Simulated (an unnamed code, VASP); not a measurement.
# MoS2 in two plane-wave programs, part 3 of 3

Aim: how closely do two programs agree when they are given the same cell, functional and k mesh? The cell is taken from a series of runs on this material, whose earlier steps may have relaxed, scaled, displaced or heated it; both programs get it as it stands.

VASP 6.6.1 and the unnamed code.

So far: The structure; VASP: zone-centre phonons, PBEsol with D3(BJ).

### 3. The unnamed code: zone-centre phonons, PBEsol with D3(BJ)

Level of this step: the unnamed code beside VASP: Kohn-Sham DFT, plane waves, PBEsol with D3(BJ) (unnamed code).

The unnamed code runs on its PAW soft_1 files.

The same cell, functional and mesh now go to the unnamed code, which takes its cutoff from its data sets.

input.yaml

```yaml
crystal:
  lattice:
    - [3.1116517719, 0.0, 0.0]
    - [-1.5558258859, 2.6947694822, 0.0]
    - [0.0, 0.0, 54.67999072]
  atoms:
    - { symbol: Mo, position: [0.3333333333, 0.6666666667, 0.1802999565] }
    - { symbol: S, position: [0.6666666667, 0.3333333333, 0.1516867433] }
    - { symbol: S, position: [0.6666666667, 0.3333333333, 0.2089058127] }
    - { symbol: Mo, position: [0.6666666667, 0.3333333333, 0.2874909047] }
    - { symbol: S, position: [0.3333333333, 0.6666666667, 0.2589138694] }
    - { symbol: S, position: [0.3333333333, 0.6666666667, 0.31606794] }
    - { symbol: Mo, position: [0.3333333333, 0.6666666667, 0.3946818529] }
    - { symbol: S, position: [0.6666666667, 0.3333333333, 0.3660759967] }
    - { symbol: S, position: [0.6666666667, 0.3333333333, 0.4232950661] }
  periodic: [true, true, false]
kpoints:
  mp_grid: { grid: [9, 9, 1] }
hamiltonian:
  xc: pbesol
  dispersion: d3bj
  pseudopotentials: { kind: paw, paw: { folder: soft_1 }, xc_functional: pbe }
scf:
  occupations: { method: fixed }
output:
  eigenvalues: true
phonons:
  method: dfpt
```

Started as:

```
$ dft run input.yaml --threads 8 --pin off --max-ram 20480MiB --backend cpu --events-out ev --progress --plain --runs-dir out
```

Numbers of over 12 decimals in the logs are rounded to 6 here.

Log:

```text
Warning: crystal.symmetry: narrowed to the stabiliser of the run's FFT grids — unitary ops 12 → 6. A phonons.method: dfpt run fills in the rows of the dynamical matrix that it does not solve by its symmetry operations, which is exact only for operations that map its FFT grids onto themselves: filled in by any other, the frequencies could depend on the order in which like atoms are typed, or, by more than the grids' own error, on where the crystal sits among the grids' points. Excluded: 6 operations. The run can therefore solve more perturbations, solve them on more k-points, or both, and cost more. [rest of the remark cut]
Engine: dft, aarch64-unknown-linux-gnu
Pseudopotentials: kind: paw
Pseudopotential: Mo, paw, valence charge 14, recommended cutoff 420 eV (normal), soft_1/Mo.paw
Pseudopotential: S, paw, valence charge 6, recommended cutoff 420 eV (normal), soft_1/S.paw
Functional definition: PBEsol
  exchange = pbesol_x
  correlation = pbesol_c
Crystal: 9 atoms, lattice volume = 458.502 Å³
Basis set: ecut = 420 eV, 8883 PW (Γ), exchange–correlation on 48×48×750 points (8 copies of the dense FFT grid, shifted against one another)
Bands: 48, of which v1, the nominal top of the filled ones, is band 39 counted from 1 (38 counted from 0)
Symmetry: 12 space group operations
k-points: 25 of 81 (irreducible under 2 space group operations, time reversal used)
Non-local potential: Mo, projectors of the file, l = 0: 3, l = 1: 2, l = 2: 2, l = 3: 1
Non-local potential: S, projectors of the file, l = 0: 2, l = 1: 2, l = 2: 1
PAW form: soft (Blöchl's): semilocal exchange-correlation on the pseudo side does not see the compensation charge
PAW frozen core: Mo, regenerated for the run's functional, and the local potential with it (the file was generated under x = pbe(κ = 0.804, μ = 0.219515), c = pbe(β = 0.066725))
PAW frozen core: S, regenerated for the run's functional, and the local potential with it (the file was generated under x = pbe(κ = 0.804, μ = 0.219515), c = pbe(β = 0.066725))
PAW one-centre angular grid: Mo, 590 points (default); XC on 64 Gauss nodes
PAW one-centre angular grid: S, 110 points (default); XC on 64 Gauss nodes
Initial density: superposition of atomic densities (neutral atoms: chi_scale 0, normalization atom)
Initial wavefunctions: pseudopotential atomic-orbital guess
Functional: x = pbesol(κ = 0.804, μ = 0.123457), c = pbesol(β = 0.046)
SCF iter   1: F=—  HF=-20017.687234 eV  |F-HF|=—  |Δ(HF+E_count)|=         —  Δρ=4.99e-2  dr2=1.63e1  ethr=3.10e-3  ⟨swp⟩=7.5  Hψ=7341  notcnv=0  defer=122
preconditioner: auto → Resta (q_TF=auto, 2.031 Å⁻¹)  ε∞=3.1  [insulator: Δε(μ)=0.902 eV  Ē_g=8.810 eV  n_scr=34 (ndim 8)  ℏωp=12.7 eV  f_vac=0.660  ε∞_Penn≈3.1  vacuum switching on, ρ_ref=5.6e-3 e/Å³]
SCF iter   2: F=—  HF=-20015.000286 eV  |F-HF|=—  |Δ(HF+E_count)|=    2.69e0  Δρ=2.68e-2  dr2=9.61e0  ethr=3.10e-3  ⟨swp⟩=5.0  Hψ=3657  notcnv=0  defer=137
SCF iter   3: F=—  HF=-20013.755487 eV  |F-HF|=—  |Δ(HF+E_count)|=    1.24e0  Δρ=1.24e-2  dr2=5.65e-1  ethr=3.10e-3  ⟨swp⟩=4.6  Hψ=2981  notcnv=0  defer=139
SCF iter   4: F=—  HF=-20013.615996 eV  |F-HF|=—  |Δ(HF+E_count)|=   1.39e-1  Δρ=2.42e-3  dr2=2.41e-2  ethr=7.25e-4  ⟨swp⟩=3.2  Hψ=2511  notcnv=0  defer=160
SCF iter   5: F=—  HF=-20013.617758 eV  |F-HF|=—  |Δ(HF+E_count)|=   1.76e-3  Δρ=5.71e-4  dr2=2.18e-3  ethr=3.08e-5  ⟨swp⟩=3.2  Hψ=2848  notcnv=0  defer=175
SCF iter   6: F=—  HF=-20013.618668 eV  |F-HF|=—  |Δ(HF+E_count)|=   9.11e-4  Δρ=6.24e-4  dr2=5.41e-3  ethr=2.79e-6  ⟨swp⟩=4.4  Hψ=2957  notcnv=0  defer=175
SCF iter   7: F=—  HF=-20013.618040 eV  |F-HF|=—  |Δ(HF+E_count)|=   6.29e-4  Δρ=1.13e-4  dr2=1.43e-4  ethr=2.79e-6  ⟨swp⟩=3.4  Hψ=1921  notcnv=0  defer=174
SCF iter   8: F=—  HF=-20013.618035 eV  |F-HF|=—  |Δ(HF+E_count)|=   5.06e-6  Δρ=3.33e-5  dr2=3.72e-5  ethr=1.83e-7  ⟨swp⟩=4.0  Hψ=2641  notcnv=0  defer=172
SCF iter   9: F=—  HF=-20013.618042 eV  |F-HF|=—  |Δ(HF+E_count)|=   7.34e-6  Δρ=2.99e-5  dr2=4.32e-5  ethr=4.77e-8  ⟨swp⟩=2.8  Hψ=1995  notcnv=0  defer=168
SCF iter  10: F=—  HF=-20013.618037 eV  |F-HF|=—  |Δ(HF+E_count)|=   5.28e-6  Δρ=1.35e-5  dr2=9.13e-6  ethr=4.77e-8  ⟨swp⟩=2.0  Hψ=1396  notcnv=0  defer=164
SCF iter  11: F=—  HF=-20013.618036 eV  |F-HF|=—  |Δ(HF+E_count)|=   7.56e-7  Δρ=4.20e-6  dr2=6.74e-7  ethr=1.17e-8  ⟨swp⟩=3.0  Hψ=1918  notcnv=0  defer=156
SCF iter  12: F=—  HF=-20013.617730 eV  |F-HF|=—  |Δ(HF+E_count)|=   3.06e-4  Δρ=2.71e-6  dr2=2.85e-7  ethr=8.64e-10  ⟨swp⟩=2.8  Hψ=2140  notcnv=0  defer=142
SCF iter  13: F=—  HF=-20013.617730 eV  |F-HF|=—  |Δ(HF+E_count)|=   2.37e-8  Δρ=1.02e-6  dr2=4.01e-8  ethr=3.65e-10  ⟨swp⟩=2.6  Hψ=1741  notcnv=0  defer=142
SCF iter  14: F=—  HF=-20013.617730 eV  |F-HF|=—  |Δ(HF+E_count)|=  2.18e-10  Δρ=4.52e-7  dr2=1.34e-9  ethr=5.14e-11  ⟨swp⟩=3.2  Hψ=2285  notcnv=0  defer=138
SCF iter  15: F=—  HF=-20013.617730 eV  |F-HF|=—  |Δ(HF+E_count)|=  1.82e-11  Δρ=3.97e-7  dr2=1.55e-9  ethr=1.72e-12  ⟨swp⟩=3.5  Hψ=2856  notcnv=0  defer=138
SCF iter  16: F=—  HF=-20013.617730 eV  |F-HF|=—  |Δ(HF+E_count)|=  2.69e-10  Δρ=1.59e-7  dr2=2.75e-10  ethr=1.72e-12  ⟨swp⟩=3.1  Hψ=2157  notcnv=0  defer=138
SCF iter  17: F=-20013.617730 eV  HF=-20013.617730 eV  |F-HF|=1.20e-10  |Δ(HF+E_count)|=  5.09e-11  Δρ=4.90e-8  dr2=1.85e-11  ethr=1.00e-12  ⟨swp⟩=27.2  Hψ=12487  notcnv=0
SCF 1 converged in 17 iterations: F = -20013.617730 eV  dr2 = 1.85e-11
  greatest PAW one-centre occupation: 0.999 electrons in one spin orbital (limit 2), on the Mo atom at site 6 (counted from 0), in its partial waves of l = 0
DFPT response loops at Γ: preconditioner auto → none (the input reference at scf.mixing.eps_inf says where Resta's filter doesn't serve); β = 0.50; Broyden in place of MSR1
SCF converged after 17 iterations
Free energy (F): -20013.617730 eV
Harris-Foulkes:  -20013.617730 eV  (|F-HF|=1.20e-10)
Internal energy: -20013.617730 eV  (E = F + TS)
E sigma→0 (E₀):  -20013.617730 eV
Fermi energy:    -5.174157 eV
--- Per-component energies (eV) ---
  E_band       = -1731.850452
  E_kinetic    = 1910.403382
  E_local      = -529458.456549  (includes V_loc(G=0)·N_el)
  E_nonlocal   = 657.824569
  E_hartree    = 263428.961050
  E_xc         = -1058.483942
  E_vxc        = -1159.521388  (∫ρ·V_xc dr)
  E_paw        = -13016.258101  (= ΣΔE_a)
  E_vpaw       = -540.022001  (= ΣTr[D̂ρ^β])
  E_aug_tail   = 0.000122  (compensation charges beyond the density's cutoff)
  E_ewald      = 257524.528445
  E_disp       = -3.136302  (pairwise vdW)
  E_core_change = 0.999596  (= ΣΔE_core)
  E_smearing   = -0.000000  (= −TS)
  E_closure    = 0.000000  (closes the sum)
  Σ components = -20013.617730   (vs F -20013.617730, Δ=0.00e0)
--- Band table (eV; the first three rows and the last of 25) ---
  k-point 0: bands = [... 35 lower, -6.9451, -6.4028, -5.5154, -5.1742, -3.0410, -3.0410, -3.0166, -3.0166, ... 5 higher]
  k-point 1: bands = [... 35 lower, -6.6537, -6.3964, -5.7463, -5.5927, -3.2293, -3.2119, -3.2041, -3.1926, ... 5 higher]
  k-point 2: bands = [... 35 lower, -6.8785, -6.6729, -6.5595, -6.5354, -3.9234, -3.6706, -3.5236, -3.3714, ... 5 higher]
  k-point 24: bands = [... 35 lower, -7.2170, -6.6814, -6.6265, -6.5993, -4.1977, -3.8472, -3.3734, -3.1873, ... 5 higher]
--- Phonons (Γ-DFPT): 18 representative perturbations + reference, on 25 of 81 k-points (Σ response iterations 83) ---
  ASR residual: 1.080e-4 → 0.000e0 eV/Å²; symmetrization residual: 1.756e-5 eV/Å²
  The last average, over the group as it would stand without the narrowing to the FFT grids, took up to 2.757e-6 eV/Å² of the zone centre's force constants
  pairwise dispersion correction: d3bj (s6 = 1.0, s8 = 2.9491, a1 = 0.4466, a2_bohr = 6.1742), with the weights of each atom's references fixed at the reference crystal's, and the forces and stress that the weights' published response gives there kept as a pressure on the atom's counted neighbours (hamiltonian.dispersion)
  ASR residual per site (eV/Å²): 1.05e-4 3.71e-5 2.71e-5 5.22e-5 3.63e-5 3.06e-5 1.08e-4 2.95e-5 3.90e-5
  Γ frequencies (cm⁻¹): 0.00 0.00 0.00 22.56 22.56 38.26 39.50 39.50 66.80 288.67 288.67 289.99 289.99 292.27 292.27 389.70 389.70 390.64 390.64 390.74 390.74 409.66 412.27 417.56 475.84 477.18 478.22
  non-analytic LO–TO correction: not included (Born effective charges unavailable; polar crystals: no LO–TO splitting at Γ)
```

Run time: 4 min. Hardware: 8 threads of Arm Neoverse V1, shared host; peak memory 2.7 GiB.

In the SCF lines HF is the Harris–Foulkes energy and dr2 the Hartree energy of the density residual, in eV; the loop may stop once dr2 is under the threshold and the program's other checks hold. Hψ counts applications of the Hamiltonian.

### 4. Comparison

Known differences besides the potentials themselves: fixed occupations in the unnamed code, narrow Gaussian smearing in VASP; the unnamed code cuts the interaction across the vacuum, VASP repeats the sheet with a dipole correction (LDIPOL); the cutoff is 420 eV in the unnamed code and 500 eV in VASP; the unnamed code makes its cores anew for this functional, VASP keeps those of its PBE data sets; the unnamed code takes the dispersion share of the force constants at frozen C6 weights, VASP differentiates the full forces; VASP uses finite displacements, the unnamed code perturbation theory. Total energies have different zeros and are not compared.

Compared:

```
                    quantity  unnamed  VASP  difference
  optical mode 1 to 2 (cm⁻¹)    22.6   22.9        -0.3
       optical mode 3 (cm⁻¹)    38.3   38.5        -0.3
  optical mode 4 to 5 (cm⁻¹)    39.5   39.6        -0.1
       optical mode 6 (cm⁻¹)    66.8   66.9     -0.13 %
  optical mode 7 to 8 (cm⁻¹)   288.7  288.2     +0.16 %
 optical mode 9 to 10 (cm⁻¹)   290.0  289.6     +0.15 %
optical mode 11 to 12 (cm⁻¹)   292.3  291.9     +0.14 %
optical mode 13 to 14 (cm⁻¹)   389.7  389.4     +0.08 %
optical mode 15 to 18 (cm⁻¹)   390.6  390.3     +0.08 %
      optical mode 19 (cm⁻¹)   409.7  409.1     +0.14 %
      optical mode 20 (cm⁻¹)   412.3  411.8     +0.12 %
      optical mode 21 (cm⁻¹)   417.6  417.1     +0.10 %
      optical mode 22 (cm⁻¹)   475.8  475.7     +0.02 %
      optical mode 23 (cm⁻¹)   477.2  477.1     +0.01 %
      optical mode 24 (cm⁻¹)   478.2  478.2     +0.01 %
```

Modes are paired by rising frequency, not by their patterns, so a pair may set unlike modes beside each other; they are those without the splitting of longitudinal modes. Where the cell holds vacuum, a pressure given here is an average over it and none of the material.

### 5. Results

| Item | Value |
| --- | --- |
| r.m.s. difference of the optical zone-centre modes, each program's sorted by frequency (zone-centre phonons, PBEsol with D3(BJ)) | 0.34 cm⁻¹ |

What this shows: The r.m.s. difference of the optical zone-centre modes, each program's sorted by frequency is 0.34 cm⁻¹ (zone-centre phonons, PBEsol with D3(BJ)). How closely two codes agree says nothing of how well the functional describes the real material.

[Lines on the potential files, build, host, timing and source positions are cut from VASP's logs without a mark.]

[Logs are printed without paths, hosts, clocks, repeated set-up lines and the standing remarks that a program may print on its own settings, such as how far it seeks lower states.]

[Hosts, paths, dates, database ids (printed as entryN), source tags and the programs' standing remarks are cut or masked in the printed files.]

[VASP runs that did not converge can be left out without a line of their own.]
